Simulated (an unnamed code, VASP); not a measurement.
# Cross-check of Ga37O57 (partly crystallised Ga2O3) between VASP and the unnamed code, part 2 of 2

Aim: how closely do two programs agree when they are given the same cell, functional and k mesh? Of the first pair: The structure shown is the start of the unnamed-code relaxation below; VASP solves that cell, so the two are compared at the walk's first step.

VASP 6.6.1 and the unnamed code.

So far. Step 3 (VASP: single point, PBE, start cell, pair 1): The run ends at a pressure of -2.42 GPa, with forces up to 1.7 eV/Å.

### 4. Differences

Known differences besides the potentials themselves: VASP starts from the moments at which the unnamed code ended; the cutoff is 420 eV in the unnamed code and 520 eV in VASP (PREC = Accurate, projectors in real space). Total energies have different zeros and are not compared.

Forces on 9 of the 94 atoms, those with the largest forces and the largest differences (eV/Å; atoms numbered as in POSCAR):

| atom | unnamed code x, y, z | VASP x, y, z |
| --- | --- | --- |
| Ga3 | -0.384, -1.395, -0.056 | -0.411, -1.407, -0.047 |
| Ga27 | 0.396, -0.457, 1.452 | 0.425, -0.462, 1.484 |
| O51 | 0.518, 0.672, 0.573 | 0.518, 0.674, 0.572 |
| O62 | -0.489, 0.495, 0.612 | -0.463, 0.435, 0.600 |
| O66 | 0.530, 0.483, -1.065 | 0.511, 0.519, -1.060 |
| O69 | 0.362, 0.237, 0.341 | 0.299, 0.253, 0.317 |
| O79 | -0.617, 1.173, -0.361 | -0.631, 1.159, -0.349 |
| O90 | 0.044, -0.020, -0.046 | -0.011, -0.002, -0.023 |
| O91 | -1.231, -0.487, -1.157 | -1.204, -0.494, -1.154 |

The forces differ by 19 meV/Å r.m.s., which is 7.1 % of the r.m.s. force of 0.263 eV/Å (both taken over all components). Moments aren't recorded for both runs of this pair, so they may hold unlike magnetic states.

### 5. The unnamed code: relaxation, PBE

This run makes the geometry at which the two programs are then compared.

The structure compared here is the end of the unnamed-code relaxation.

File input.yaml:

```yaml
crystal:
  lattice:
    - [10.2635, 0.0, 0.0]
    - [0.0, 10.2635, 0.0]
    - [0.0, 0.0, 10.2635]
  atoms:
    - { symbol: Ga, position: [0.30384, 0.398, 0.86674] }
    - { symbol: Ga, position: [0.53386, 0.78969, 0.13427] }
    - { symbol: Ga, position: [0.92665, 0.97451, 0.80233] }
    - { symbol: Ga, position: [0.96912, 0.2493, 0.76886] }
    - { symbol: Ga, position: [0.81419, 0.91766, 0.1205] }
    - { symbol: Ga, position: [0.06499, 0.47315, 0.02994] }
[... 3 atom lines left out ...]
    - { symbol: Ga, position: [0.73446, 0.4489, 0.6311] }
    - { symbol: Ga, position: [0.05305, 0.74809, 0.09054] }
[... 6 atom lines left out ...]
    - { symbol: Ga, position: [0.69811, 0.46076, 0.15878] }
    - { symbol: Ga, position: [0.14295, 0.02075, 0.03245] }
[... 1 atom line left out ...]
    - { symbol: Ga, position: [0.67619, 0.30369, 0.90425] }
[... 2 atom lines left out ...]
    - { symbol: Ga, position: [0.04982, 0.51279, 0.70453] }
[... 2 atom lines left out ...]
    - { symbol: Ga, position: [0.72529, 0.75353, 0.62191] }
    - { symbol: Ga, position: [0.55828, 0.60167, 0.87439] }
    - { symbol: Ga, position: [0.08286, 0.79475, 0.54942] }
    - { symbol: Ga, position: [0.63665, 0.92972, 0.91027] }
[... 4 atom lines left out ...]
    - { symbol: Ga, position: [0.31257, 0.78651, 0.86947] }
[... 2 atom lines left out ...]
    - { symbol: O, position: [0.99216, 0.66527, 0.44931] }
[... 1 atom line left out ...]
    - { symbol: O, position: [0.5564, 0.80547, 0.55698] }
    - { symbol: O, position: [0.86009, 0.29248, 0.92187] }
[... 1 atom line left out ...]
    - { symbol: O, position: [0.65702, 0.46822, 0.98351] }
    - { symbol: O, position: [0.79736, 0.84848, 0.47589] }
    - { symbol: O, position: [0.85251, 0.11986, 0.7017] }
[... 5 atom lines left out ...]
    - { symbol: O, position: [0.97197, 0.85401, 0.94916], spin: 0.6 }
    - { symbol: O, position: [0.99287, 0.06381, 0.15506] }
[... 2 atom lines left out ...]
    - { symbol: O, position: [0.12804, 0.59331, 0.18518] }
[... 2 atom lines left out ...]
    - { symbol: O, position: [0.78551, 0.0436, 0.98747] }
    - { symbol: O, position: [0.72389, 0.59757, 0.511] }
    - { symbol: O, position: [0.47899, 0.64415, 0.03244] }
[... 1 atom line left out ...]
    - { symbol: O, position: [0.69801, 0.79731, 0.03116] }
[... 2 atom lines left out ...]
    - { symbol: O, position: [0.90758, 0.4047, 0.68387] }
    - { symbol: O, position: [0.99313, 0.67976, 0.71499], spin: 0.6 }
[... 1 atom line left out ...]
    - { symbol: O, position: [0.27158, 0.97078, 0.88319] }
    - { symbol: O, position: [0.9434, 0.60354, 0.00081], spin: 0.6 }
    - { symbol: O, position: [0.05386, 0.10317, 0.87456] }
    - { symbol: O, position: [0.8302, 0.52208, 0.26889] }
[... 2 atom lines left out ...]
    - { symbol: O, position: [0.212, 0.68241, 0.97004] }
    - { symbol: O, position: [0.17914, 0.87842, 0.14592] }
    - { symbol: O, position: [0.29771, 0.76827, 0.68559] }
[... 1 atom line left out ...]
    - { symbol: O, position: [0.06238, 0.93029, 0.67403] }
    - { symbol: O, position: [0.77995, 0.85327, 0.77559], spin: 0.6 }
[... 2 atom lines left out ...]
    - { symbol: O, position: [0.50128, 0.79434, 0.83216] }
[... 3 atom lines left out ...]
    - { symbol: O, position: [0.19606, 0.47789, 0.60131] }
[... 1 atom line left out ...]
    - { symbol: O, position: [0.11638, 0.41924, 0.85476] }
    - { symbol: O, position: [0.91515, 0.79988, 0.213] }
[... 1 atom line left out ...]
    - { symbol: O, position: [0.71152, 0.60811, 0.76331], spin: 0.6 }
[... 2 atom lines left out ...]
    - { symbol: O, position: [0.27064, 0.1475, 0.07826] }
magnetization:
  spin_polarized: true
kpoints:
  mp_grid: { grid: [1, 1, 1] }
hamiltonian:
  xc: pbe
scf:
  occupations: { method: fermi_dirac, width: 0.025 }
  lower_state_search: "off"
output:
  forces: true
  eigenvalues: true
relax:
  f_tol: 0.05
  max_steps: 90
```

Run with:

```console
$ dft run input.yaml --threads 4 --pin off --max-ram 8192MiB --backend cpu --events-out ev --progress --plain --runs-dir out
```

Numbers of over 12 decimals in the logs are rounded to 6 here.

Log:

```text
[...]
Crystal: 94 atoms, lattice volume = 1081.151 Å³
Basis set: ecut = 420 eV, 21247 PW (Γ), exchange–correlation on 144×144×144 points (8 copies of the dense FFT grid, shifted against one another)
Bands: 507, of which v1, the nominal top of the filled ones, is band 412 counted from 1 (411 counted from 0)
Symmetry: 1 space group operations
[...]
k-points: 1
[...]
Starting moments: Σ|m| = 3 μB on 5 of 94 sites
[...]
- { symbol: O, position: [0.634182, 0.758441, 0.297401] }
    - { symbol: O, position: [0.557845, 0.804496, 0.557611] }
    - { symbol: O, position: [0.857194, 0.291202, 0.923472] }
    - { symbol: O, position: [0.560439, 0.483763, 0.274766] }
    - { symbol: O, position: [0.654396, 0.467494, 0.979606] }
    - { symbol: O, position: [0.797396, 0.853048, 0.480442] }
    - { symbol: O, position: [0.852808, 0.117024, 0.699958] }
[...]
- { symbol: O, position: [0.681305, 0.598388, 0.735417] }
    - { symbol: O, position: [0.278859, 0.424908, 0.050232] }
    - { symbol: O, position: [0.737884, 0.330051, 0.486263] }
    - { symbol: O, position: [0.265252, 0.140811, 0.077417] }
```

Wall time 10 min (4 threads of Arm Neoverse V1, shared host); peak memory 2.9 GiB.

### 6. VASP: single point, PBE, relaxed cell, pair 2

The same cell, functional, mesh and smearing now go to VASP, with its own data sets.

File INCAR:

```
SYSTEM = Ga37O57
PREC = Accurate
ENCUT = 520
EDIFF = 1E-06
NELM = 200
ISMEAR = -1
SIGMA = 0.025
LREAL = Auto
ALGO = Normal
GGA = PE
NBANDS = 480
ISPIN = 2
MAGMOM = 0 0 -0 0 0 0 -0 0 0 -0 -0 -0 -0 -0 0 -0 0 -0 -0 0 -0 -0 0 0 0 0 0 0 -0 -0 -0 -0 -0 0 0 0 -0 0.36 0.01 0 0 0.01 0.01 0.02 0.01 0 0.01 0.05 0.01 0 0.14 0.03 0 0 0.02 0 0.01 0.08 0.03 0.02 0 0.06 0 0 0 0.41 0.02 0.01 0.46 0 0.14 0.03 0.01 0.11 0.31 0 0.01 0.04 0.01 0 0 0 0 0.06 0.01 -0 0 0.01 0.04 0.01 0.01 0.01 0 0.01
LORBIT = 11
LWAVE = .FALSE.
LCHARG = .FALSE.
ISIF = 2
LASPH = .TRUE.
GGA_COMPAT = .FALSE.
NCORE = 2
```

File POSCAR:

```
Ga37O57
1.0
   10.2635000000      0.0000000000      0.0000000000
    0.0000000000     10.2635000000      0.0000000000
    0.0000000000      0.0000000000     10.2635000000
Ga O
37 57
Direct
    0.2984600000      0.3945600000      0.8644000000
    0.5329900000      0.7900000000      0.1337200000
    0.9295500000      0.9613400000      0.7994900000
    0.9633500000      0.2478900000      0.7680000000
    0.8073200000      0.9191000000      0.1316700000
    0.0711100000      0.4680400000      0.0356900000
[... 3 atom lines left out ...]
    0.7289800000      0.4511400000      0.6284400000
    0.0460100000      0.7450900000      0.0881500000
[... 6 atom lines left out ...]
    0.6967800000      0.4590900000      0.1548400000
    0.1322700000      0.0126000000      0.0272000000
[... 1 atom line left out ...]
    0.6746300000      0.3013800000      0.9026400000
[... 2 atom lines left out ...]
    0.0461400000      0.5132000000      0.7017100000
[... 2 atom lines left out ...]
    0.7302900000      0.7540400000      0.6308800000
    0.5563600000      0.5984900000      0.8700300000
    0.1042800000      0.7960500000      0.5563100000
    0.6421100000      0.9237100000      0.9033400000
[... 4 atom lines left out ...]
    0.3128400000      0.7891200000      0.8673700000
[... 2 atom lines left out ...]
    0.0000900000      0.6724100000      0.4409200000
[... 1 atom line left out ...]
    0.5578500000      0.8045000000      0.5576100000
    0.8571900000      0.2912000000      0.9234700000
[... 1 atom line left out ...]
    0.6544000000      0.4674900000      0.9796100000
    0.7974000000      0.8530500000      0.4804400000
    0.8528100000      0.1170200000      0.6999600000
[... 5 atom lines left out ...]
    0.0023000000      0.8829400000      0.9630600000
    0.9951000000      0.0627600000      0.1636400000
[... 2 atom lines left out ...]
    0.1341800000      0.5947500000      0.1894900000
[... 2 atom lines left out ...]
    0.7870300000      0.0465000000      0.0002400000
    0.7353100000      0.6027000000      0.4959100000
    0.4768700000      0.6436500000      0.0287400000
[... 1 atom line left out ...]
    0.6944800000      0.8026300000      0.0375600000
[... 2 atom lines left out ...]
    0.9030200000      0.4068200000      0.6854600000
    0.9983800000      0.6820100000      0.6669700000
[... 1 atom line left out ...]
    0.2718100000      0.9705100000      0.8844000000
    0.9520600000      0.6006900000      0.0072500000
    0.0537400000      0.1116000000      0.8693200000
    0.8338700000      0.5208600000      0.2593300000
[... 2 atom lines left out ...]
    0.2122400000      0.6901400000      0.9739200000
    0.1805600000      0.8721400000      0.1560600000
    0.2941700000      0.7657000000      0.6831200000
[... 1 atom line left out ...]
    0.0708000000      0.9317500000      0.6790100000
    0.7714500000      0.8672100000      0.7741000000
[... 2 atom lines left out ...]
    0.4990700000      0.7932300000      0.8301900000
[... 3 atom lines left out ...]
    0.1955700000      0.4785700000      0.5971800000
[... 1 atom line left out ...]
    0.1139000000      0.4269200000      0.8529500000
    0.9125300000      0.7976100000      0.2145400000
[... 1 atom line left out ...]
    0.6813100000      0.5983900000      0.7354200000
[... 2 atom lines left out ...]
    0.2652500000      0.1408100000      0.0774200000
```

File KPOINTS:

```
Automatic mesh
0
Gamma
1 1 1
0 0 0
```

PAW data sets: Ga_d and O (PBE family, release 64).

Run with:

```console
$ mpirun -np 8 vasp_gam
```

Log:

```text
[... set-up lines as in an earlier step ...]
 entering main loop
       N       E                     dE             d eps       ncg     rms          rms(c)
DAV:   1     0.239184463165E+05    0.23918E+05   -0.28807E+05  1936   0.356E+03
DAV:   2     0.569030796200E+04   -0.18228E+05   -0.17354E+05  1920   0.104E+03
DAV:   3     0.241466688094E+03   -0.54488E+04   -0.51678E+04  2424   0.389E+02
DAV:   4    -0.555703876540E+03   -0.79717E+03   -0.77467E+03  2288   0.154E+02
[...]
DAV:  98    -0.545033651910E+03   -0.23274E-05   -0.78382E-07  1088   0.284E-03    0.663E-02
DAV:  99    -0.545033660957E+03   -0.90476E-05   -0.63781E-06  1640   0.712E-03    0.638E-02
DAV: 100    -0.545033659994E+03    0.96360E-06   -0.16687E-06  1224   0.204E-02
   1 F= -.54503366E+03 E0= -.54499600E+03  d E =-.753216E-01  mag=     0.8440
```

OUTCAR, selected parts (step 6):

```text
  FREE ENERGIE OF THE ION-ELECTRON SYSTEM (eV)
  ---------------------------------------------------
  free  energy   TOTEN  =      -545.0336599938 eV

  energy  without entropy=     -544.9583383669  energy(sigma->0) =     -544.99599918

 magnetization (x)
# of ion       s       p       d       tot
------------------------------------------
    1       -0.000   0.000   0.000   0.000
    2       -0.001  -0.001   0.000  -0.001
    3        0.000   0.000   0.000   0.001
    4       -0.000   0.000   0.000   0.000
    5       -0.000  -0.000   0.000  -0.001
    6       -0.006  -0.007   0.005  -0.007
    7       -0.000  -0.000   0.000  -0.000
    8       -0.001  -0.001   0.001  -0.000
    9       -0.000   0.000   0.000   0.000
   10       -0.000  -0.000   0.000  -0.001
   11       -0.004  -0.005   0.001  -0.008
   12        0.000   0.000   0.000   0.000
   13       -0.000   0.000  -0.000  -0.000
[...]
--------------------------------------------------
tot         -0.009   0.682   0.014   0.687
```

The run ends at a pressure of -2.14 GPa, with forces up to 0.33 eV/Å.

### 7. Differences

What differs besides the data sets and the points named for the pairs above, as far as they apply: site moments are counted in spheres of each program's own size. Total energies have different zeros and are not compared.

Both answers:

| quantity | unnamed code | VASP | difference |
| --- | --- | --- | --- |
| total moment (μB) | 2.99 | 0.84 | +2.14 |
| moment on O69 (μB) | 0.46 | 0.46 | 0.00 |
| moment on O71 (μB) | 0.14 | 0.13 | +0.01 |
| moment on O66 (μB) | 0.41 | 0.03 | +0.38 |
| moment on O74 (μB) | 0.11 | 0.03 | +0.08 |
| moment on O38 (μB) | 0.36 | -0.03 | +0.39 |
| moment on O62 (μB) | 0.06 | 0.02 | +0.03 |
| moment on O84 (μB) | 0.06 | 0.02 | +0.04 |

Forces on 7 of the 94 atoms, those with the largest forces and the largest differences (eV/Å; atoms numbered as in POSCAR):

| atom | unnamed code x, y, z | VASP x, y, z |
| --- | --- | --- |
| Ga11 | -0.045, 0.006, -0.040 | 0.240, 0.218, -0.034 |
| Ga14 | 0.013, -0.008, 0.036 | -0.103, 0.039, -0.249 |
| Ga19 | -0.014, 0.024, -0.028 | 0.022, -0.198, 0.179 |
| Ga24 | 0.017, -0.010, -0.014 | -0.036, 0.262, 0.003 |
| Ga29 | -0.008, -0.015, 0.023 | -0.122, -0.195, 0.080 |
| O38 | 0.013, 0.007, 0.031 | 0.020, 0.024, -0.186 |
| O66 | -0.004, 0.006, -0.022 | 0.037, -0.009, 0.187 |

The forces differ by 58 meV/Å r.m.s., where the r.m.s. force is 0.011 eV/Å in the unnamed code and 0.055 eV/Å in VASP: the atoms lie near their places of rest in the unnamed code, so a percentage would say little (all taken over all components). VASP's last cycles still show a density residual of 6e-03, so its state may not be settled. The two runs ended with unlike total or site moments, perhaps in different magnetic states; the other differences may follow from that, so they don't measure the programs' precision.

### 8. Summary of results

* r.m.s. force difference (single point, PBE, start cell, pair 1): 7.1 % of the r.m.s. force
* difference in total moment (single point, PBE, relaxed cell, pair 2): 2.1 μB
* r.m.s. force difference (single point, PBE, relaxed cell, pair 2): 58 meV/Å

What this shows: The r.m.s. force difference is 58 meV/Å (single point, PBE, relaxed cell, pair 2), beyond the 12 meV/Å picked in this series as the mark of a large difference. What causes the difference of the single point, PBE, start cell, pair 1 pair stays open here. The runs of the single point, PBE, relaxed cell, pair 2 pair ended with unlike moments, so it says little about numerical agreement. By the marks of this series, far apart in the single point, PBE, relaxed cell, pair 2 pair: the r.m.s. force difference, 58 meV/Å. What causes the difference of the single point, PBE, relaxed cell, pair 2 pair stays open here. How closely two codes agree says nothing of how well the functional describes the real material.

### Correction: the electronic cycle stopped too early

The electronic cycle of VASP's single point in step 6 ended like this:

```text
DAV:  98    -0.545033651910E+03   -0.23274E-05   -0.78382E-07  1088   0.284E-03    0.663E-02
DAV:  99    -0.545033660957E+03   -0.90476E-05   -0.63781E-06  1640   0.712E-03    0.638E-02
DAV: 100    -0.545033659994E+03    0.96360E-06   -0.16687E-06  1224   0.204E-02
```

It met EDIFF = 1e-06 eV while the density's residual, rms(c) in the last column, was still 0.0064. EDIFF only tests the change in energy from one step to the next, and that can pause while the density is still moving.

The rerun has a tighter EDIFF. Gentler mixing helps it to converge. Changes to INCAR:

```diff
-EDIFF = 1E-06
+EDIFF = 1E-09
-NELM = 200
+NELM = 500
+AMIN = 0.01
+AMIX = 0.1
+BMIX = 1
+AMIX_MAG = 0.4
+BMIX_MAG = 1
```

Started by `mpirun -np 32 vasp_gam`, it ends with:

```text
DAV:  35    -0.545352703448E+03    0.43205E-07   -0.47437E-08  2016   0.605E-04    0.498E-04
DAV:  36    -0.545352703366E+03    0.82422E-07   -0.18292E-08  2560   0.302E-04    0.325E-04
DAV:  37    -0.545352703366E+03   -0.85856E-09   -0.48480E-09  1744   0.195E-04
   1 F= -.54535270E+03 E0= -.54533499E+03  d E =-.354350E-01  mag=     2.9867
```

The runs side by side:

| run | EDIFF (eV) | last rms(c) | energy (eV) | gap (eV) | moment of the cell (μB) | largest force (eV/Å) |
| --- | --- | --- | --- | --- | --- | --- |
| first run | 1e-06 | 6.4e-03 | -544.9960 | 0.000 | 0.844 | 0.326 |
| the same again | 1e-06 | 7.7e-03 | -544.9959 | 0.000 | 0.848 | 0.328 |
| test | 1e-08 | 3.0e-05 | -545.3350 | 0.057 | 2.987 | 0.072 |
| rerun | 1e-09 | 3.2e-05 | -545.3350 | 0.057 | 2.987 | 0.072 |

The last step of the series changes these results by at most 0.0001 eV, 0.001 μB and 0.001 eV/Å, which is about how well the rerun is converged in this setting. The first run was on 8 MPI ranks of AMD EPYC 7R43 (Zen 3), shared host. The new runs used another build of VASP 6.6.1, on 32 MPI ranks of AMD EPYC (Zen 3) in a virtual machine, shared host.

The energy goes from -544.9960 to -545.3350 eV, the gap goes from 0.000 to 0.057 eV and the moment of the cell goes from 0.844 to 2.987 μB (+253.9 %). The first input, converged more tightly, ends 4 meV an atom lower than the first run, so that run had either stopped well short of this solution or held another electronic state. Single force components change by up to 0.283 eV/Å. The new values replace the first ones. Whatever else rests on the first run is still printed as it gave it, and may be off too.

Beside the unnamed code, whose run is unchanged (differences are the unnamed code less VASP):

| quantity | unnamed code | VASP, first | VASP, rerun | difference, first | difference, rerun |
| --- | --- | --- | --- | --- | --- |
| moment of the cell (μB) | 2.986 | 0.844 | 2.987 | +2.142 | 0.000 |

The rerun lies closer to the unnamed code, so VASP's set-up was at least part of the first difference there. The r.m.s. difference from the unnamed code's forces goes from 58 to 18 meV/Å.

[Lines on the potential files, build, host, timing and source positions are cut from VASP's logs without a mark.]

[Logs are printed without paths, hosts, clocks, repeated set-up lines and the standing remarks that a program may print on its own settings, such as how far it seeks lower states.]

[Hosts, paths, dates, database ids (printed as entryN), source tags and the programs' standing remarks are cut or masked in the printed files.]
